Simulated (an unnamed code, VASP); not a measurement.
**Eu3AlGa in VASP and in the unnamed code**

INCAR

```
SYSTEM = Eu3AlGa
ALGO     = Normal         ! electronic algorithm
EDIFF    = 1E-6           ! SCF threshold, eV
ENCUT    = 520            ! plane-wave cutoff, eV
GGA      = PE             ! functional
ISIF     = 2              ! what is computed and relaxed
ISMEAR   = 0              ! smearing method
ISPIN    = 2              ! spin polarisation
LASPH    = .True.         ! aspherical terms in the spheres
LCHARG   = .False.        ! write CHGCAR
LMAXMIX  = 6              ! l up to which the mixer works
LORBIT   = 11             ! projections on sites
LREAL    = .False.        ! projectors in reciprocal space
LWAVE    = .False.        ! write WAVECAR
MAGMOM   = 7 7 7 0 0      ! initial moments
NBANDS   = 46             ! bands
NELM     = 150            ! most SCF steps
PREC     = Accurate       ! precision mode
SIGMA    = 0.1            ! smearing width, eV
```

KPOINTS

```
k-points
0
Gamma
  4 4 4
  0 0 0
```

The input POSCAR:

```
Eu3AlGa
1.0
    5.0608941300      0.0000000000      0.0000000000
    0.0000000000      5.0608941300      0.0000000000
    0.0000000000      0.0000000000      5.0608941300
Eu Al Ga
3 1 1
Direct
    0.0000000000      0.5000000000      0.5000000000
    0.5000000000      0.0000000000      0.5000000000
    0.5000000000      0.5000000000      0.0000000000
    0.0000000000      0.0000000000      0.0000000000
    0.5000000000      0.5000000000      0.5000000000
```

Input for the unnamed code:

```yaml
crystal:
  lattice:
    - [5.06089413, 0.0, 0.0]
    - [0.0, 5.06089413, 0.0]
    - [0.0, 0.0, 5.06089413]
  atoms:
    - { symbol: Eu, position: [0.0, 0.5, 0.5], spin: 7.0 }
    - { symbol: Eu, position: [0.5, 0.0, 0.5], spin: 7.0 }
    - { symbol: Eu, position: [0.5, 0.5, 0.0], spin: 7.0 }
    - { symbol: Al, position: [0.0, 0.0, 0.0] }
    - { symbol: Ga, position: [0.5, 0.5, 0.5] }
basis:
  ecutwfc: 420
kpoints:
  mp_grid: { grid: [4, 4, 4] }
hamiltonian:
  xc: pbe
scf:
  occupations: { method: gaussian, width: 0.1 }
  lower_state_search: "off"
output:
  forces: true
  stress: true
  eigenvalues: true
  populations: true
magnetization:
  spin_polarized: true
```

Change from the starting cell: species swapped into the Ce3AlC type (Pm-3m, No. 221).

Alike in both runs: task single point; functional PBE; k mesh 4 × 4 × 4; occupations gaussian, width 0.1 eV; collinear spin.

|  | VASP | unnamed code |
| --- | --- | --- |
| version | VASP 6.6.1 | unnamed code |
| potentials or method | VASP PAW PBE potentials, release 64 (Eu, Al, Ga_d), cutoff 520 eV | scalar-relativistic, plane waves, PAW |
| valence electrons in the cell | 67 | 67 |

The unnamed code gave:

| Property | Result |
| --- | --- |
| gap on the k mesh at the Fermi level (eV) | none |
| pressure (GPa) | 17.9 |
| net moment per atom (μB) | 4.56 |
| size of the moment on the site where the two differ most (μB) | 0.26 |

Estimate VASP's values.

gap on the k mesh at the Fermi level (eV): none; pressure (GPa): 17.9; net moment per atom (μB): 4.55; size of the moment on the site where the two differ most (μB): 0.04.

Site moments also hang on the region over which each program counts them. A gap of «none» marks a metal or a gap that the smearing closes.

Spin-orbit coupling is off throughout. Noted on VASP's run: too few bands were computed for a metal, which may touch its energy and stress.

Run times:

|  | VASP | unnamed code |
| --- | --- | --- |
| wall time | not given | 8.2 s |
| run on | 1 core | 1 thread |
| processor | Intel Xeon Platinum 8375C (Ice Lake) | Intel Xeon 6975P-C (Granite Rapids) |
| launch command | `mpirun -np 1 vasp_std > vasp.out` | `dft run input.yaml --threads 1 --pin off --max-ram 2048MiB --backend cpu --events-out ev --progress --plain --runs-dir out` |

Each time is that of a single run on a host shared with other jobs, which can slow it. A time includes anything else that the run computed. The unnamed code was a development build. These times show the scale of the cost.

A closer look at the VASP input:

There is a warning in the output of the VASP run above:

```
Your highest band is occupied at some k-points! Unless you are
performing a calculation for an insulator or semiconductor, without
unoccupied bands, you have included TOO FEW BANDS!! Please increase
the parameter NBANDS in file INCAR to ensure that the highest band
is unoccupied at all k-points. It is always recommended to include
a few unoccupied bands to accelerate the convergence of
molecular-dynamics runs (even for insulators or semiconductors),
since the presence of unoccupied bands improves wavefunction
prediction and helps to suppress 'band-crossings'.
```

With 46 bands the highest one wasn't always empty. A run without an empty band can't tell whether further states should be occupied, and if they should, its results are off.

The run was repeated with this line in the INCAR, and nothing else changed:

```
NBANDS = 65
```

The warning no longer appears.

|  | first run | second run |
| --- | --- | --- |
| pressure (GPa) | 17.94 | 17.87 |
| size of the cell's net moment (μB) | 22.74 | 22.75 |

Here the values hardly move, which could only be known by checking.

Both runs used VASP 6.6.1, the later one in a build with local bug fixes.
